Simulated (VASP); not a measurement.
Input of a VASP 6.6.1 run:

File INCAR:

```
SYSTEM = TePbS
ALGO = Normal
DIPOL = 0.5 0.5 0.500
EDIFF = 1E-7
EDIFFG = -0.005
ENCUT = 600
GGA = PE
IBRION = 2
IDIPOL = 3
ISIF = 3
ISMEAR = -1
LASPH = .TRUE.
LCHARG = .FALSE.
LDIPOL = .TRUE.
LREAL = .FALSE.
LWAVE = .FALSE.
NELM = 60
NSW = 80
PREC = Accurate
SIGMA = 0.02
```

KPOINTS

```
k-points
0
G
  6 6 1
  0 0 0
```

The input POSCAR:

```
TePbS
1.0
    4.0315759600      0.0000000000      0.0000000000
   -2.0157879800      3.4914471986      0.0000000000
    0.0000000000      0.0000000000     18.0000000000
Pb S Te
1 1 1
Direct
    0.0000000000      0.0000000000      0.5000000000
    0.3333333333      0.6666666667      0.5910101459
    0.6666666667      0.3333333333      0.4089898541
```

Potentials or basis: VASP PAW PBE potentials, release 64 (Pb_d, S, Te).

Launch:

```sh
$ cat potpaw_PBE.64/Pb_d/POTCAR potpaw_PBE.64/S/POTCAR potpaw_PBE.64/Te/POTCAR > POTCAR
$ mpirun -np 1 vasp_std > vasp.out
```

Question: Estimate the relaxed cell.

Answer: a = 3.833 Å, b = 3.833 Å, c = 20.656 Å, α = 90.00°, β = 90.00°, γ = 120.00°.

Question: Predict the space group after relaxing (to 0.1 Å).

Answer: P3m1 (No. 156).

Question: Predict the band gap on the k mesh.

Answer: Zero (bands 13 and 14 overlap by 1.68 eV).

Forces on the atoms (eV/Å):
```
Pb   0.000  0.000  0.001
S    0.000  0.000  0.003
Te   0.000  0.000 -0.004
```

Caveat: the relaxation moved the vacuum too, so the length across it says nothing of the material; spin-orbit coupling is left out, which moves the levels of the heavy elements.

Time and hardware: the PBE cell relaxation behind this (3 atoms in its input) took 7.7 min of wall time on one MPI rank of AMD EPYC 9R45 (Zen 5). The host was shared with other jobs.

A second look at the settings:

A setting needs another look in the VASP run above. ISIF = 3 relaxes the whole cell, including the vector across the vacuum. That length has no physical value to relax to, so the relaxed volume means nothing, and if the vacuum shrinks the periodic images begin to interact. Only the in-plane vectors should relax.

So the calculation was run again with this line in the INCAR, and nothing else changed:

```
LATTICE_CONSTRAINTS = .TRUE. .TRUE. .FALSE.
```

|  | first run | second run |
| --- | --- | --- |
| length of the vector across the vacuum (Å) | 20.656 | 18.000 |
| relaxed length of the first cell vector (Å) | 3.833 | 3.834 |
| relaxed length of the second cell vector (Å) | 3.833 | 3.834 |

The first run's third vector and volume are artefacts of the relaxation. The in-plane vectors agree to 0.002 Å, so those stand.

Both runs used VASP 6.6.1, the later one in a build with local bug fixes that don't change this comparison. The second took 14 min on one core of an Intel Xeon 6975P-C, on a shared host.
